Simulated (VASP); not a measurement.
A run of VASP 6.6.1 is set up as follows.

INCAR

```
SYSTEM = MgCdO
PREC = Accurate
ENCUT = 600
EDIFF = 1E-7
ISMEAR = 0
SIGMA = 0.1
LREAL = .False.
LASPH = .True.
NELM = 120
ALGO = Normal
ISIF = 3
LWAVE = .False.
LCHARG = .False.
GGA = PE
IBRION = 2
NSW = 90
EDIFFG = -0.04
GGA_COMPAT = .False.
NELMIN = 4
```

Contents of KPOINTS:

```
Automatic mesh
0
Gamma
  6 6 4
  0 0 0
```

POSCAR

```
MgCdO
1.0
    3.2278556000      0.0000000000      0.0000000000
    0.0000000000      3.2278556000      0.0000000000
    0.0000000000      0.0000000000      4.4375386800
Mg Cd O
1 1 1
Direct
    0.0000000000      0.0000000000      0.5000000000
    0.0000000000      0.0000000000      0.0000000000
    0.5000000000      0.5000000000      0.0000000000
```

Potentials or basis: VASP PAW PBE potentials, release 64 (Mg_sv, Cd_sv_GW, O).

Command:

```console
$ cat potpaw_PBE.64/Mg_sv/POTCAR potpaw_PBE.64/Cd_sv_GW/POTCAR potpaw_PBE.64/O/POTCAR > POTCAR
$ mpirun -np 1 vasp_std > vasp.out
```

(1) Predict the relaxed cell.

(2) Predict the space group after relaxing (to 0.05 Å).

Answers

(1) a = 3.184 Å, b = 3.184 Å, c = 5.551 Å, α = 90.00°, β = 90.00°, γ = 90.00°.

(2) P4/mmm (No. 123).

A second look at the settings:

A setting needs another look in the VASP run above. ENCUT = 600 eV leaves little margin over the default cutoff (ENMAX) of the Mg_sv potential. An incomplete basis shows most in the stress, where it acts as a false pressure (Pulay stress), and so also in a relaxed cell. The usual choice for stresses is about 1.3 times the largest ENMAX.

So the calculation was run again with this line in the INCAR, all else as before:

```
ENCUT = 650
```

|  | first run | second run |
| --- | --- | --- |
| relaxed volume per atom (Å³) | 18.76 | 19.30 |
| relaxed length of the first cell vector (Å) | 3.184 | 3.184 |
| relaxed length of the third cell vector (Å) | 5.551 | 5.712 |

With the change the relaxed volume per atom grows by 0.54 Å³ (2.9 %). As far as this setting goes, the second run's values are the better ones. But the second run ends far from its input cell, whose plane waves it kept, so it should be relaxed again from there. The other settings and the input cell are as before, and weren't tested.

Both runs used VASP 6.6.1, the later one in a build with local bug fixes that don't change this comparison. The second took 135 s on one core of an Intel Xeon 6975P-C, on a shared host.
